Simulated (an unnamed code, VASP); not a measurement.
# Cross-check of GaP between VASP and the unnamed code, part 2 of 2

Aim: how closely do two programs agree when they are given the same cell, functional and k mesh? The cell is taken from a series of VASP runs on this material, whose earlier steps may have relaxed, scaled or displaced it; both programs get it as it stands.

VASP 6.6.1 and the unnamed code.

So far, gap on path (eV): step 4 (differences) 1.85.

## 5. VASP: band structure, r2SCAN, spin-orbit coupling

Level of this step: r2SCAN, spin-orbit coupling; plane waves and PAW (Ga_d, P) (VASP).

Levels along a path test the potential and the projectors away from the mesh points.

File INCAR:

```
SYSTEM = GaP
PREC = Accurate
ENCUT = 350
EDIFF = 1E-06
NELM = 100
ISMEAR = 0
SIGMA = 0.03
LREAL = .FALSE.
ALGO = Normal
METAGGA = R2SCAN
LASPH = .TRUE.
LNONCOLLINEAR = .TRUE.
MAGMOM = 0 0 0 0 0 0
NBANDS = 30
GGA_COMPAT = .FALSE.
LSORBIT = .TRUE.
LORBIT = 11
LWAVE = .FALSE.
LCHARG = .FALSE.
KPAR = 4
```

File POSCAR:

```
GaP
1.0
    0.0000000000      2.7252500000      2.7252500000
    2.7252500000      0.0000000000      2.7252500000
    2.7252500000      2.7252500000      0.0000000000
Ga P
1 1
Direct
    0.0000000000      0.0000000000      0.0000000000
    0.7500000000      0.7500000000      0.7500000000
```

File KPOINTS:

```
Automatic mesh
0
Gamma
6 6 6
0 0 0
```

File KPOINTS_OPT:

```
Line mode
10
Line-mode
Reciprocal
  0.00000000   0.00000000   0.00000000 GAMMA
  0.50000000   0.00000000   0.50000000 X

  0.50000000   0.00000000   0.50000000 X
  0.50000000   0.25000000   0.75000000 W

  0.50000000   0.25000000   0.75000000 W
  0.37500000   0.37500000   0.75000000 K

  0.37500000   0.37500000   0.75000000 K
  0.00000000   0.00000000   0.00000000 GAMMA

  0.00000000   0.00000000   0.00000000 GAMMA
  0.50000000   0.50000000   0.50000000 L

  0.50000000   0.50000000   0.50000000 L
  0.62500000   0.25000000   0.62500000 U

  0.62500000   0.25000000   0.62500000 U
  0.50000000   0.25000000   0.75000000 W

  0.50000000   0.25000000   0.75000000 W
  0.50000000   0.50000000   0.50000000 L

  0.50000000   0.50000000   0.50000000 L
  0.37500000   0.37500000   0.75000000 K

  0.62500000   0.25000000   0.62500000 U
  0.50000000   0.00000000   0.50000000 X
```

The projector-augmented-wave data sets are Ga_d and P (PBE family, release 64).

Started as:

```
$ mpirun -np 4 vasp_ncl
```

Numbers of over 12 decimals in the logs are rounded to 6 here.

Output:

```text
[banner, memory and clock lines left out]
running    4 mpi-ranks, on    1 nodes
[...]
[... a notice as in an earlier step ...]

 LDA part: xc-table for (None), standard interpolation
 POSCAR, INCAR and KPOINTS ok, starting setup
[...]
entering main loop
       N       E                     dE             d eps       ncg     rms          rms(c)
DAV:   1     0.100340145761E+03    0.10034E+03   -0.69779E+03  1442   0.147E+03
DAV:   2    -0.883244772073E+01   -0.10917E+03   -0.10317E+03  1412   0.380E+02
DAV:   3    -0.232674207795E+02   -0.14435E+02   -0.14277E+02  1548   0.105E+02
DAV:   4    -0.237251464654E+02   -0.45773E+00   -0.45699E+00  1620   0.206E+01
[...]
DAV:  11    -0.214547539839E+02    0.14478E-04   -0.89324E-06  1842   0.394E-02    0.255E-02
DAV:  12    -0.214547542756E+02   -0.29168E-06   -0.17060E-05  1458   0.467E-02    0.322E-03
DAV:  13    -0.214547552036E+02   -0.92801E-06   -0.14041E-06  1516   0.191E-02
   1 F= -.21454755E+02 E0= -.21454755E+02  d E =-.105026E-24  mag=    -0.0000     0.0000    -0.0000
 Start KPOINTS_OPT (optional k-point list driver)
k-point batch [1-22\100]
       N       E                     dE             ncg
DAV:   1     0.227158200940E+03   -0.86401E+04     1462
DAV:   2    -0.214230855069E+04   -0.23695E+04     1408
DAV:   3    -0.243787955750E+04   -0.29557E+03     1608
DAV:   4    -0.244616227250E+04   -0.82827E+01     1650
DAV:   5    -0.244633934128E+04   -0.17707E+00     1634
DAV:   6    -0.244634811357E+04   -0.87723E-02     2020
DAV:   7    -0.244634818248E+04   -0.68907E-04     1678
DAV:   8    -0.244634818333E+04   -0.85308E-06     1382
[...]
k-point batch [89-100\100]
       N       E                     dE             ncg
DAV:   1     0.474442342546E+04   -0.63387E+04      802
DAV:   2     0.345056443271E+04   -0.12939E+04      754
DAV:   3     0.328110898335E+04   -0.16946E+03      860
DAV:   4     0.327596775862E+04   -0.51412E+01      866
DAV:   5     0.327586755125E+04   -0.10021E+00      910
DAV:   6     0.327586203888E+04   -0.55124E-02     1058
DAV:   7     0.327586194386E+04   -0.95021E-04      966
DAV:   8     0.327586194035E+04   -0.35149E-05      726
DAV:   9     0.327586194025E+04   -0.10293E-06      574
```

From OUTCAR (step 5):

```text
  Total       -0.0022150     -0.0022150     -0.0022150     -0.0000000      0.0000000      0.0000000
  in kB       -0.0876668     -0.0876668     -0.0876668     -0.0000000      0.0000000      0.0000000
  external PRESSURE =      -0.0876668 kB  Pullay stress =       0.0000000 kB

 POSITION                                       TOTAL-FORCE (eV/Angst)
 -----------------------------------------------------------------------------------
      0.00000      0.00000      0.00000        -0.000000     -0.000000      0.000000
      4.08788      4.08788      4.08788         0.000000      0.000000     -0.000000
 -----------------------------------------------------------------------------------
    total drift:                                0.000008      0.000008      0.000008

  FREE ENERGIE OF THE ION-ELECTRON SYSTEM (eV)
  ---------------------------------------------------
  free  energy   TOTEN  =       -21.4547552036 eV

  energy  without entropy=      -21.4547552036  energy(sigma->0) =      -21.45475520

 magnetization (x)
# of ion       s       p       d       tot
------------------------------------------
    1        0.000   0.000   0.000   0.000
    2        0.000   0.000   0.000   0.000
--------------------------------------------------
tot          0.000   0.000   0.000   0.000

 magnetization (y)
# of ion       s       p       d       tot
------------------------------------------
    1        0.000   0.000   0.000   0.000
    2        0.000   0.000   0.000   0.000
--------------------------------------------------
tot          0.000   0.000   0.000   0.000

 magnetization (z)
# of ion       s       p       d       tot
------------------------------------------
    1        0.000   0.000   0.000   0.000
    2       -0.000  -0.000   0.000  -0.000
--------------------------------------------------
tot         -0.000  -0.000   0.000  -0.000

[... 1 part as in an earlier step ...]

[... 2 further parts left out ...]
[key lines of the parts left out:]
E-fermi :   4.7025
```

The run ends at a pressure of -0.01 GPa.

## 6. The unnamed code: band structure, r2SCAN, spin-orbit coupling

The same cell, functional, mesh and smearing now go to the unnamed code, which takes its cutoff from its data sets.

The cell is taken from a series of VASP runs on this material, whose earlier steps may have relaxed, scaled or displaced it; both programs get it as it stands.

File input.yaml:

```yaml
crystal:
  lattice:
    - [0.0, 2.72525, 2.72525]
    - [2.72525, 0.0, 2.72525]
    - [2.72525, 2.72525, 0.0]
  atoms:
    - { symbol: Ga, position: [0.0, 0.0, 0.0] }
    - { symbol: P, position: [0.75, 0.75, 0.75] }
hamiltonian:
  xc: r2scan
  pseudopotentials: { kind: paw_fr }
magnetization:
  noncollinear: true
  spin_orbit: true
kpoints:
  mp_grid: { grid: [6, 6, 6] }
  band_path:
    path:
      - [0.0, 0.0, 0.0]
      - [0.16667, 0.0, 0.16667]
      - [0.33333, 0.0, 0.33333]
      - [0.44444, 0.0, 0.44444]
      - [0.5, 0.0, 0.5]
      - [0.5, 0.08333, 0.58333]
      - [0.5, 0.19444, 0.69444]
      - [0.5, 0.25, 0.75]
      - [0.45833, 0.29167, 0.75]
      - [0.40278, 0.34722, 0.75]
      - [0.375, 0.375, 0.75]
      - [0.20833, 0.20833, 0.41667]
      - [0.08333, 0.08333, 0.16667]
      - [0.0, 0.0, 0.0]
      - [0.22222, 0.22222, 0.22222]
      - [0.38889, 0.38889, 0.38889]
      - [0.51389, 0.47222, 0.51389]
      - [0.55556, 0.38889, 0.55556]
      - [0.61111, 0.27778, 0.61111]
      - [0.61111, 0.25, 0.63889]
      - [0.56944, 0.25, 0.68056]
      - [0.51389, 0.25, 0.73611]
      - [0.5, 0.27778, 0.72222]
      - [0.5, 0.38889, 0.61111]
      - [0.5, 0.47222, 0.52778]
      - [0.48611, 0.48611, 0.52778]
      - [0.43056, 0.43056, 0.63889]
      - [0.38889, 0.38889, 0.72222]
      - [0.59722, 0.19444, 0.59722]
      - [0.55556, 0.11111, 0.55556]
      - [0.5, 0.0, 0.5]
    npoints: 1
scf:
  occupations: { method: gaussian, width: 0.03 }
  n_extra_bands: 14
output:
  forces: true
  stress: true
  eigenvalues: true
```

Started as:

```
$ dft run input.yaml --threads 2 --pin off --max-ram 4608MiB --backend cpu --events-out ev --progress --plain --runs-dir out
```

Output:

```text
[...]
non-collinear run that drives no moment, with spin-orbit: no starting moment large enough to seed its density (crystal.atoms[].spin), no starting occupations that ask for one, no magnetisation constraint and no magnetic field, so the semilocal B_xc is pinned to zero
Crystal: 2 atoms, lattice volume = 40.481 Å³
[...]
k-point 1: bands = [... 14 lower, 6.4880, 6.4880, 6.5452, 6.5495, 9.7310, 9.7310, 11.5961, 11.5961, ... 10 higher]
  k-point 2: bands = [... 14 lower, 5.9226, 5.9226, 5.9860, 5.9897, 9.1795, 9.1795, 12.0031, 12.0031, ... 10 higher]
  k-point 15: bands = [... 14 lower, 3.3873, 3.4031, 3.4991, 3.5426, 10.6734, 10.6983, 10.8855, 10.8978, ... 10 higher]
[key lines of the parts left out:]
SCF converged after 7 iterations
Magnetization: |M| = 0.0000 μB,  M = (+0.0000, +0.0000, +0.0000) μB
Free energy (F): -4547.756545 eV
Fermi energy:    7.870238 eV
P = ⅓ Tr σ = 0.0586 GPa (0.586 kbar)
```

Elapsed: 20 s, on 2 threads of Arm Neoverse N1, shared host; peak memory 0.54 GiB.

## 7. Side by side

What differs besides the data sets and the points named for the pairs above, as far as they apply: spin-orbit coupling enters by fully relativistic files in the unnamed code and inside the spheres in VASP. Total energies have different zeros and are not compared.

Both answers:

```csv
quantity,unnamed code,VASP,difference
pressure (GPa),0.06,-0.01,+0.07
gap over the path points (eV),1.821,1.828,-0.007
```

Levels at points of the path, from each program's valence-band top (eV; 6 filled, then empty):

```
k (reciprocal lattice)                                                              unnamed                                                                 VASP
     0.000 0.000 0.000        -0.08 -0.08 0.00 0.00 0.00 0.00 2.34 2.34 4.03 4.03 4.20 4.20        -0.08 -0.08 0.00 0.00 0.00 0.00 2.32 2.32 4.05 4.05 4.22 4.22
     0.167 0.000 0.167    -2.27 -2.27 -1.09 -1.09 -1.05 -1.05 3.03 3.03 4.25 4.25 5.71 5.71    -2.28 -2.28 -1.08 -1.08 -1.05 -1.05 3.04 3.04 4.24 4.24 5.73 5.73
     0.333 0.000 0.333    -5.18 -5.18 -2.36 -2.36 -2.34 -2.34 1.98 1.98 3.21 3.21 8.66 8.66    -5.19 -5.19 -2.36 -2.36 -2.33 -2.33 1.99 1.99 3.21 3.21 8.69 8.69
     0.444 0.000 0.444  -6.71 -6.71 -2.79 -2.79 -2.77 -2.77 1.82 1.82 2.26 2.26 10.70 10.70  -6.71 -6.71 -2.78 -2.78 -2.76 -2.76 1.83 1.83 2.27 2.27 10.74 10.74
     0.500 0.000 0.500  -6.99 -6.99 -2.84 -2.84 -2.82 -2.82 1.88 1.88 2.06 2.06 11.23 11.23  -6.99 -6.99 -2.84 -2.84 -2.82 -2.82 1.88 1.88 2.07 2.07 11.27 11.27
     0.500 0.083 0.583  -6.94 -6.93 -3.10 -3.08 -3.06 -3.03 2.41 2.43 2.61 2.62 10.00 10.02  -6.94 -6.93 -3.09 -3.08 -3.05 -3.03 2.42 2.44 2.62 2.63 10.03 10.05
     0.500 0.194 0.694    -6.80 -6.79 -3.65 -3.64 -3.52 -3.47 4.27 4.29 4.48 4.50 7.34 7.38    -6.80 -6.79 -3.65 -3.63 -3.51 -3.47 4.27 4.30 4.50 4.51 7.35 7.41
     0.500 0.250 0.750    -6.77 -6.76 -3.75 -3.73 -3.60 -3.55 5.00 5.00 5.25 5.28 6.47 6.51    -6.77 -6.76 -3.74 -3.73 -3.59 -3.54 5.01 5.01 5.26 5.29 6.48 6.53
     0.458 0.292 0.750    -6.77 -6.75 -3.92 -3.90 -3.23 -3.20 4.07 4.08 5.24 5.25 6.93 6.98    -6.77 -6.75 -3.91 -3.90 -3.23 -3.20 4.08 4.09 5.25 5.26 6.95 6.99
     0.403 0.347 0.750    -6.77 -6.76 -4.10 -4.08 -2.52 -2.51 2.66 2.67 5.16 5.17 8.23 8.25    -6.77 -6.76 -4.09 -4.07 -2.52 -2.51 2.67 2.68 5.17 5.18 8.26 8.28
```

Among the levels compared at these points, filled levels agree within 8 meV and empty ones within 38 meV. The unnamed code's pressure holds a Pulay correction of 0.04 GPa; VASP's holds none.

## 8. VASP: dielectric response, LDA

The response to a field tests empty states and converges slowly with the mesh.

File INCAR:

```
SYSTEM = GaP
PREC = Accurate
ENCUT = 350
EDIFF = 1E-08
NELM = 100
ISMEAR = 0
SIGMA = 0.01
LREAL = .FALSE.
ALGO = Normal
GGA = CA
NBANDS = 15
LORBIT = 11
LWAVE = .FALSE.
LCHARG = .FALSE.
KPAR = 4
LEPSILON = .TRUE.
```

POSCAR is that of step 5.

File KPOINTS:

```
Automatic mesh
0
Gamma
10 10 10
0 0 0
```

Potentials, in the order of the species: Ga_d and P (LDA family, release 64).

Started as:

```
$ mpirun -np 4 vasp_std
```

Output:

```text
[banner, memory and clock lines left out]
running    4 mpi-ranks, on    1 nodes
[...]
LDA part: xc-table for (Slater(with rela. corr.)+CA(PZ))
 , standard interpolation
 POSCAR, INCAR and KPOINTS ok, starting setup
[...]
entering main loop
       N       E                     dE             d eps       ncg     rms          rms(c)
DAV:   1     0.681651646746E+02    0.68165E+02   -0.75252E+03  1440   0.139E+03
DAV:   2    -0.558507901613E+01   -0.73750E+02   -0.70830E+02  1564   0.266E+02
DAV:   3    -0.106772185668E+02   -0.50921E+01   -0.50757E+01  1781   0.614E+01
DAV:   4    -0.107586381097E+02   -0.81420E-01   -0.81396E-01  1746   0.840E+00
[...]
DAV:  12    -0.104424839309E+02    0.18544E-06   -0.47769E-07  1765   0.711E-03    0.456E-03
DAV:  13    -0.104424839127E+02    0.18191E-07   -0.18532E-07  1844   0.410E-03    0.800E-04
DAV:  14    -0.104424839131E+02   -0.43110E-09   -0.75156E-09  1246   0.108E-03
   1 F= -.10442484E+02 E0= -.10442484E+02  d E =-.275919E-11
[...]
Linear response to external field, progress :
  Direction:   2
       N       E                     dE             d eps       ncg     rms          rms(c)
RMM:   1    -0.143247313865E+00   -0.14325E+00    0.51271E+00  5614   0.822E+00
RMM:   2    -0.122062819473E+01   -0.10774E+01   -0.68663E-02 10208   0.176E+00    0.150E+00
RMM:   3    -0.117433812122E+01    0.46290E-01   -0.31627E-02 10285   0.102E+00    0.867E-01
RMM:   4    -0.119646387250E+01   -0.22126E-01   -0.27703E-02 10395   0.951E-01    0.157E-01
[...]
RMM:  11    -0.120687895796E+01    0.37028E-05   -0.58124E-08 10664   0.663E-04    0.776E-05
RMM:  12    -0.120687774453E+01    0.12134E-05   -0.15676E-07  7806   0.248E-04    0.313E-05
RMM:  13    -0.120687706135E+01    0.68319E-06   -0.34666E-08  4843   0.117E-04    0.416E-06
 change of polarisation eV/A/(eV/A) component  2 :     0.664     2.288     0.366
 dielectric tensor                  component  2 :     2.969    11.226     1.637
 Linear response to external field, progress :
  Direction:   3
       N       E                     dE             d eps       ncg     rms          rms(c)
RMM:   1    -0.143758624254E+00   -0.14376E+00    0.51220E+00  5615   0.822E+00
RMM:   2    -0.122064994249E+01   -0.10769E+01   -0.68520E-02 10206   0.176E+00    0.150E+00
[... the rest is left out ...]
```

From OUTCAR (step 8):

```text
  Total       -0.7062278     -0.7062278     -0.7062278     -0.0000000      0.0000000     -0.0000000
  in kB      -27.9515788    -27.9515788    -27.9515788     -0.0000000      0.0000000     -0.0000000
  external PRESSURE =     -27.9515788 kB  Pullay stress =       0.0000000 kB

 POSITION                                       TOTAL-FORCE (eV/Angst)
 -----------------------------------------------------------------------------------
      0.00000      0.00000      0.00000         0.000000     -0.000000     -0.000000
      4.08788      4.08788      4.08788        -0.000000      0.000000      0.000000
 -----------------------------------------------------------------------------------
    total drift:                                0.000000      0.000000     -0.000001

 MACROSCOPIC STATIC DIELECTRIC TENSOR (including local field effects in DFT)
 ------------------------------------------------------
          11.225571     0.000000     0.000000
          -0.000000    11.225571    -0.000000
          -0.000000    -0.000000    11.225571
 ------------------------------------------------------

[... 1 part as in an earlier step ...]

[... 1 further part left out ...]
```

The gap is read at the computed k points alone, so it is an upper bound if they miss the band edges. Energies printed during the response cycles are not total energies of the cell. The dielectric response converges more slowly with the mesh than energies do, so tensor and charges may still move on a finer one.

## 9. The unnamed code: dielectric response, LDA

The same cell, functional (in two slightly different forms) and mesh now go to the unnamed code, which takes its cutoff from its data sets.

The cell is taken from a series of VASP runs on this material, whose earlier steps may have relaxed, scaled or displaced it; both programs get it as it stands.

File input.yaml:

```yaml
crystal:
  lattice:
    - [0.0, 2.72525, 2.72525]
    - [2.72525, 0.0, 2.72525]
    - [2.72525, 2.72525, 0.0]
  atoms:
    - { symbol: Ga, position: [0.0, 0.0, 0.0] }
    - { symbol: P, position: [0.75, 0.75, 0.75] }
hamiltonian:
  xc: lda
  pseudopotentials: { kind: paw }
kpoints:
  mp_grid: { grid: [10, 10, 10] }
scf:
  occupations: { method: fixed }
dielectric:
  method: response
```

Started as:

```
$ dft run input.yaml --threads 2 --pin off --max-ram 4608MiB --backend cpu --events-out ev --progress --plain --runs-dir out
```

Output:

```text
[...]
Crystal: 2 atoms, lattice volume = 40.481 Å³
Basis set: ecut = 420 eV, 749 PW (Γ), exchange–correlation on 54×54×54 points (8 copies of the dense FFT grid, shifted against one another)
Bands: 13, of which v1, the nominal top of the filled ones, is band 9 counted from 1 (8 counted from 0)
Symmetry: 24 space group operations
k-points: 171 of 1000 (irreducible under 4 space group operations, time reversal used)
[...]
site 0:
         2.10152   -0.00000   -0.00000
         0.00000    2.10152    0.00000
         0.00000    0.00000    2.10152
    site 1:
        -2.10152    0.00000    0.00000
        -0.00000   -2.10152   -0.00000
        -0.00000   -0.00000   -2.10152
  Z* charge neutrality: 1.119e-4 e pre-enforcement
  solved inside a basis spanned on kpoints, on 12×12×12 k-points transformed towards the longest dipole: ε∞ is read to err by 3.0e-2, Z* by 1.4e-2 e (field_mesh: kpoints solves on kpoints); Z* is corrected for what the basis lacks
[key lines of the parts left out:]
SCF converged after 8 iterations
Free energy (F): -4433.756375 eV
Fermi energy:    6.839723 eV
```

Wall time 58 s (2 threads); peak memory 0.62 GiB.

## 10. Differences

What differs besides the data sets and the points named for the pairs above, as far as they apply: the two LDA forms differ slightly; VASP's response is taken on the typed mesh, the unnamed code refines its own for the field response alone; the cutoff is 420 eV in the unnamed code and 350 eV in VASP; VASP's log shows a relativistic correction to its local exchange, the unnamed code's none. Total energies have different zeros and are not compared.

Compared:

```csv
quantity,unnamed code,VASP,difference
ε∞ xx,10.92,11.23,-2.75 %
ε∞ yy,10.92,11.23,-2.75 %
ε∞ zz,10.92,11.23,-2.75 %
Born charge of Ga1 (mean of the diagonal) (e),2.10,2.13,-0.03
Born charge of P2 (mean of the diagonal) (e),-2.10,-2.13,+0.03
```

## 11. Outcome

| Item | Value |
| --- | --- |
| difference in gap over the path points (band structure, r2SCAN) | -0.0074 eV |
| difference in gap over the path points (band structure, r2SCAN, spin-orbit coupling) | -0.0071 eV |
| difference in ε∞ xx (dielectric response, LDA) | -2.7 % |

What this shows: The difference in ε∞ xx is -2.7 % (dielectric response, LDA), within the 5 % picked in this series as the mark of a large difference. 3 further runs of this series are not shown here. Such differences can come from data sets, numerical settings and the points named under the comparisons, not from the functional's error against experiment.

## Going back: too coarse a k mesh for the dielectric tensor

The dielectric tensor of VASP's dielectric run of GaP at LDA comes from a 10×10×10 mesh. It converges far more slowly with the k mesh than the energy does, because the transitions with the least energy weigh most and often lie in a small part of the zone. VASP doesn't warn of that, so only denser meshes can show it.

The rerun has a denser mesh.

KPOINTS:

```
Automatic mesh
0
Gamma
20 20 20
0 0 0
```

The runs side by side:

| run | k mesh | ε∞ xx | Born charge xx of the first Ga (e) | Born charge xx of the first P (e) |
| --- | --- | --- | --- | --- |
| first run | 10×10×10 | 11.226 | 2.134 | -2.134 |
| the same again | 10×10×10 | 11.226 | 2.134 | -2.134 |
| test | 15×15×15 | 10.872 | 2.116 | -2.116 |
| rerun | 20×20×20 | 10.840 | 2.114 | -2.114 |

The last two rows agree within 0.033 in ε∞ and 0.002 e, so these results are converged in this setting to about that. The first run was on 4 MPI ranks of Intel Xeon 6975P-C (Granite Rapids), shared host. The new runs used another build of VASP 6.6.1, on 4 MPI ranks of AMD EPYC (Zen 4) in a virtual machine, shared host.

ε∞ xx goes from 11.226 to 10.840 (-3.4 %). The new values replace the first ones. The other numbers above are still those of the first settings.

Beside the unnamed code, whose run is unchanged and keeps its own mesh (differences are the unnamed code less VASP):

| quantity | unnamed code | VASP, first | VASP, rerun | difference, first | difference, rerun |
| --- | --- | --- | --- | --- | --- |
| ε∞ xx | 10.917 | 11.226 | 10.840 | -0.308 | +0.078 |
| mean Born charge of the first Ga (e) | 2.102 | 2.134 | 2.114 | -0.033 | -0.013 |
| mean Born charge of the first P (e) | -2.102 | -2.134 | -2.114 | +0.033 | +0.013 |

The rerun lies closer to the unnamed code in every row, so VASP's set-up was at least part of the first difference there.

[Lines on the potential files, build, host, timing and source positions are cut from VASP's logs without a mark.]

[Logs are printed without paths, hosts, clocks, repeated set-up lines and the standing remarks that a program may print on its own settings, such as how far it seeks lower states.]

[Hosts, paths, dates, database ids (printed as entryN), source tags and the programs' standing remarks are cut or masked in the printed files.]
